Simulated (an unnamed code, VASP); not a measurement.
# GaP: VASP beside the unnamed code, part 2 of 2

One calculation is typed for both programs; each brings its own data sets. How far apart do they land? The cell is taken from a series of runs on this material, whose earlier steps may have relaxed, scaled, displaced or heated it; both programs get it as it stands.

VASP 6.6.1 and the unnamed code.

So far: Starting point; VASP: dielectric response, PBE.

**3. The unnamed code: dielectric response, PBE**

Level of this step: the unnamed code beside VASP: Kohn-Sham DFT, plane waves, PBE (unnamed code).

The unnamed code runs on its default PAW (the set named soft_2) files.

The same cell, functional and mesh now go to the unnamed code, which takes its cutoff from its data sets.

The input, input.yaml:

```yaml
crystal:
  lattice:
    - [0.0, 2.7525521125, 2.7525521125]
    - [2.7525521125, 0.0, 2.7525521125]
    - [2.7525521125, 2.7525521125, 0.0]
  atoms:
    - { symbol: Ga, position: [0.0, 0.0, 0.0] }
    - { symbol: P, position: [0.75, 0.75, 0.75] }
kpoints:
  mp_grid: { grid: [7, 7, 7] }
scf:
  occupations: { method: fixed }
hamiltonian:
  xc: pbe
  pseudopotentials: { kind: paw }
dielectric: {}
```

Run with:

```console
$ dft run input.yaml --threads 2 --pin off --max-ram 4096MiB --backend cpu --events-out ev --progress --plain --runs-dir out
```

Numbers of over 12 decimals in the logs are rounded to 6 here.

The program printed:

```text
Engine: dft, x86_64-unknown-linux-gnu
Pseudopotentials: kind: paw
Pseudopotential: Ga, paw, valence charge 13, recommended cutoff 420 eV (normal), Ga.paw
Pseudopotential: P, paw, valence charge 5, recommended cutoff 420 eV (normal), P.paw
Functional definition: PBE
  parameter kappa = 0.804
  parameter beta = 0.066725
  exchange = pbe_x(kappa = kappa, mu = beta*pi^2/3)
  correlation = pbe_c(beta = beta)
Crystal: 2 atoms, lattice volume = 41.710 Å³
Basis set: ecut = 420 eV, 869 PW (Γ), exchange–correlation on 54×54×54 points (8 copies of the dense FFT grid, shifted against one another)
Bands: 13, of which v1, the nominal top of the filled ones, is band 9 counted from 1 (8 counted from 0)
Symmetry: 24 space group operations
k-points: 64 of 343 (irreducible under 4 space group operations, time reversal used)
Non-local potential: Ga, projectors of the file, l = 0: 2, l = 1: 2, l = 2: 3, l = 3: 1
Non-local potential: P, projectors of the file, l = 0: 2, l = 1: 2, l = 2: 2
PAW form: soft (Blöchl's): semilocal exchange-correlation on the pseudo side does not see the compensation charge
PAW one-centre angular grid: Ga, 590 points (default); XC on 64 Gauss nodes
PAW one-centre angular grid: P, 110 points (default); XC on 64 Gauss nodes
Initial density: superposition of atomic densities (neutral atoms: chi_scale 0, normalization atom), corrected by the library's trained network
Initial wavefunctions: pseudopotential atomic-orbital guess
Functional: x = pbe(κ = 0.804, μ = 0.219515), c = pbe(β = 0.066725)
SCF iter   1: F=—  HF=-4539.554599 eV  |F-HF|=—  |Δ(HF+E_count)|=         —  Δρ=1.50e-3  dr2=1.26e-3  ethr=1.77e-3  ⟨swp⟩=5.0  Hψ=4386  notcnv=0  defer=118
preconditioner: auto → none  [insulator: Δε(μ)=1.580 eV  Ē_g=15.380 eV  n_scr=14 (ndim 8)  ℏωp=24.4 eV  f_vac=0.016  ε∞_Penn≈3.5]
SCF iter   2: F=—  HF=-4539.553858 eV  |F-HF|=—  |Δ(HF+E_count)|=   7.41e-4  Δρ=1.14e-3  dr2=4.02e-4  ethr=7.02e-6  ⟨swp⟩=2.7  Hψ=2158  notcnv=0  defer=125
SCF iter   3: F=—  HF=-4539.553698 eV  |F-HF|=—  |Δ(HF+E_count)|=   1.60e-4  Δρ=3.57e-4  dr2=4.96e-5  ethr=2.23e-6  ⟨swp⟩=2.0  Hψ=1544  notcnv=0  defer=120
SCF iter   4: F=—  HF=-4539.553747 eV  |F-HF|=—  |Δ(HF+E_count)|=   4.86e-5  Δρ=1.13e-4  dr2=3.74e-6  ethr=2.76e-7  ⟨swp⟩=2.8  Hψ=1509  notcnv=0  defer=115
SCF iter   5: F=—  HF=-4539.553748 eV  |F-HF|=—  |Δ(HF+E_count)|=   4.46e-7  Δρ=2.97e-5  dr2=3.90e-7  ethr=2.08e-8  ⟨swp⟩=2.0  Hψ=1398  notcnv=0  defer=107
SCF iter   6: F=—  HF=-4539.553750 eV  |F-HF|=—  |Δ(HF+E_count)|=   2.03e-6  Δρ=9.52e-6  dr2=2.38e-8  ethr=2.17e-9  ⟨swp⟩=2.0  Hψ=1408  notcnv=0  defer=107
SCF iter   7: F=—  HF=-4539.553750 eV  |F-HF|=—  |Δ(HF+E_count)|=   4.15e-8  Δρ=2.28e-6  dr2=1.04e-9  ethr=1.32e-10  ⟨swp⟩=3.0  Hψ=1612  notcnv=0  defer=107
SCF iter   8: F=-4539.553750 eV  HF=-4539.553750 eV  |F-HF|=5.55e-11  |Δ(HF+E_count)|=  7.80e-10  Δρ=4.89e-7  dr2=4.85e-11  ethr=1.00e-12  ⟨swp⟩=5.1  Hψ=4741  notcnv=0
SCF 1 converged in 8 iterations: F = -4539.553750 eV  dr2 = 4.85e-11
  greatest PAW one-centre occupation: 0.994 electrons in one spin orbital (limit 2), on the Ga atom at site 0 (counted from 0), in its partial waves of l = 2
NSCF: frozen V_eff on 6 k-points
DFPT response loops at Γ: preconditioner auto → none (the input reference at scf.mixing.eps_inf says where Resta's filter doesn't serve); β = 0.50; Broyden in place of MSR1
── the response to a field inside a basis, on 10×10×10 k-points: an SCF that follows is theirs, and a resumed run solves both again ──
Bands: 10, of which v1, the nominal top of the filled ones, is band 9 counted from 1 (8 counted from 0)
k-points: 110
Initial density: handed on by an earlier stage of this run
Initial wavefunctions: pseudopotential atomic-orbital guess (no wavefunctions were taken with the density)
Eigensolver: Dense (110 Hₖ)
SCF iter   1: F=—  HF=-4539.558442 eV  |F-HF|=—  |Δ(HF+E_count)|=         —  Δρ=2.23e-4  dr2=2.69e-5  ethr=1.00e-1
preconditioner: auto → none  [insulator: Δε(μ)=1.638 eV  Ē_g=13.059 eV  n_scr=14 (ndim 8)  ℏωp=24.4 eV  f_vac=0.011  ε∞_Penn≈4.5]
SCF iter   2: F=—  HF=-4539.558435 eV  |F-HF|=—  |Δ(HF+E_count)|=   7.25e-6  Δρ=1.32e-4  dr2=3.62e-6  ethr=1.50e-7
SCF iter   3: F=—  HF=-4539.558435 eV  |F-HF|=—  |Δ(HF+E_count)|=   7.76e-7  Δρ=3.42e-5  dr2=3.36e-7  ethr=2.01e-8
SCF iter   4: F=-4539.558436 eV  HF=-4539.558436 eV  |F-HF|=1.98e-9  |Δ(HF+E_count)|=   1.04e-7  Δρ=2.64e-6  dr2=1.86e-9  ethr=1.87e-9
SCF 1 converged in 4 iterations: F = -4539.558436 eV  dr2 = 1.86e-9
DFPT response loops at Γ: mixed as the last ones told, above
SCF converged after 8 iterations
Free energy (F): -4539.553750 eV
Harris-Foulkes:  -4539.553750 eV  (|F-HF|=5.55e-11)
Internal energy: -4539.553750 eV  (E = F + TS)
E sigma→0 (E₀):  -4539.553750 eV
Fermi energy:    6.715432 eV
--- Per-component energies (eV) ---
  E_band       = -63.668046
  E_kinetic    = 185.406910
  E_local      = -2220.469685  (includes V_loc(G=0)·N_el)
  E_nonlocal   = 458.840858
  E_hartree    = 1025.180400
  E_xc         = -130.312229
  E_vxc        = -118.412191  (∫ρ·V_xc dr)
  E_paw        = -2558.574882  (= ΣΔE_a)
  E_vpaw       = -419.394249  (= ΣTr[D̂ρ^β])
  E_aug_tail   = -0.000086  (compensation charges beyond the density's cutoff)
  E_ewald      = -1299.625034
  E_smearing   = -0.000000  (= −TS)
  E_closure    = 0.000000  (closes the sum)
  Σ components = -4539.553750   (vs F -4539.553750, Δ=0.00e0)
--- Band table (eV; the first three rows and the last of 64) ---
  k-point 0: bands = [... 5 lower, -5.5560, 6.7154, 6.7154, 6.7154, 8.2976, 10.6060, 10.6060, 10.6060]
  k-point 1: bands = [... 5 lower, -5.3030, 4.7741, 6.4404, 6.4404, 9.0150, 11.0246, 11.0246, 11.3231]
  k-point 2: bands = [... 5 lower, -4.6027, 2.3253, 5.9714, 5.9714, 8.6549, 11.4985, 11.4985, 13.4723]
  k-point 63: bands = [... 5 lower, -3.3628, 0.9174, 3.0739, 5.2445, 9.6046, 12.6038, 13.0848, 13.5158]
--- Dielectric response (ions clamped): 3 representative field directions + reference, inside a basis on a mesh of 1000 k-points (Σ response iterations 15) ---
  ε∞ (high-frequency dielectric tensor):
       10.622471     0.000000    -0.000000
        0.000000    10.622471     0.000000
       -0.000000     0.000000    10.622471
  Born effective charges Z* (e; rows j = field, columns β = displacement):
    site 0:
         2.19625   -0.00000    0.00000
        -0.00000    2.19625    0.00000
        -0.00000    0.00000    2.19625
    site 1:
        -2.19625    0.00000   -0.00000
         0.00000   -2.19625   -0.00000
         0.00000   -0.00000   -2.19625
  Z* charge neutrality: 2.716e-4 e pre-enforcement
  solved inside a basis spanned on kpoints, on 10×10×10 k-points transformed towards the longest dipole: ε∞ is read to err by 2.9e-2, Z* by 1.4e-2 e (field_mesh: kpoints solves on kpoints); Z* is corrected for what the basis lacks
```

Run time: 35 s. Hardware: 2 threads of Intel Xeon at 2.80GHz (Skylake/Cascade Lake), shared host.

The column dr2 measures how far the density is from self-consistency, as an energy; F and HF (Harris–Foulkes) agree once it is small.

**4. Differences**

Known differences besides the potentials themselves: fixed occupations in the unnamed code, narrow Gaussian smearing in VASP; VASP's response is taken on the typed mesh, the unnamed code refines its own for the field response alone; the cutoff is 420 eV in the unnamed code and 400 eV in VASP. Total energies have different zeros and are not compared.

Both answers:

| quantity | unnamed code | VASP | difference |
| --- | --- | --- | --- |
| ε∞ xx | 10.62 | 12.31 | -13.69 % |
| ε∞ yy | 10.62 | 12.31 | -13.69 % |
| ε∞ zz | 10.62 | 12.31 | -13.69 % |

**5. Results**

| Item | Value |
| --- | --- |
| difference in ε∞ xx (dielectric response, PBE) | -14 % |

**Reading.** The difference in ε∞ xx is -14 % (dielectric response, PBE), beyond the 5 % picked in this series as the mark of a large difference. What causes the difference of the dielectric response, PBE pair stays open here. Such differences can come from data sets, numerical settings and the points named under the comparisons, not from the functional's error against experiment.

**A fault in the set-up: too coarse a k mesh for the dielectric tensor**

The run discussed here is shown in an earlier part, not in this one.

The dielectric tensor of VASP's dielectric run of GaP at PBE comes from a 7×7×7 mesh. It converges far more slowly with the k mesh than the energy does, because the transitions with the least energy weigh most and often lie in a small part of the zone. VASP doesn't warn of that, so only denser meshes can show it.

The rerun has a denser mesh. Changes to INCAR:

```diff
+KPAR = 4
```

KPOINTS:

```
Automatic mesh
0
Gamma
21 21 21
0 0 0
```

KPAR shares the k points among the ranks. The runs side by side:

| run | k mesh | ε∞ xx |
| --- | --- | --- |
| first run | 7×7×7 | 12.307 |
| the same again | 7×7×7 | 12.307 |
| test | 11×11×11 | 10.832 |
| test | 14×14×14 | 10.668 |
| rerun | 21×21×21 | 10.617 |

The last two rows agree within 0.051 in ε∞, so these results are converged in this setting to about that. The first run was on 1 MPI rank of Intel Xeon 6975P-C (Granite Rapids), shared host. The new runs used another build of VASP 6.6.1, on 4 MPI ranks of AMD EPYC (Zen 4) in a virtual machine, shared host.

ε∞ xx goes from 12.307 to 10.617 (-13.7 %). The new values replace the first ones. The other numbers above are still those of the first settings.

Beside the unnamed code, whose run is unchanged and keeps its own mesh (differences are the unnamed code less VASP):

| quantity | unnamed code | VASP, first | VASP, rerun | difference, first | difference, rerun |
| --- | --- | --- | --- | --- | --- |
| ε∞ xx | 10.623 | 12.307 | 10.617 | -1.685 | +0.005 |

The rerun lies closer to the unnamed code, so VASP's set-up was at least part of the first difference there.

[Lines on the potential files, build, host, timing and source positions are cut from VASP's logs without a mark.]

[Logs are printed without paths, hosts, clocks, repeated set-up lines and the standing remarks that a program may print on its own settings, such as how far it seeks lower states.]

[Hosts, paths, dates, database ids (printed as entryN), source tags and the programs' standing remarks are cut or masked in the printed files.]
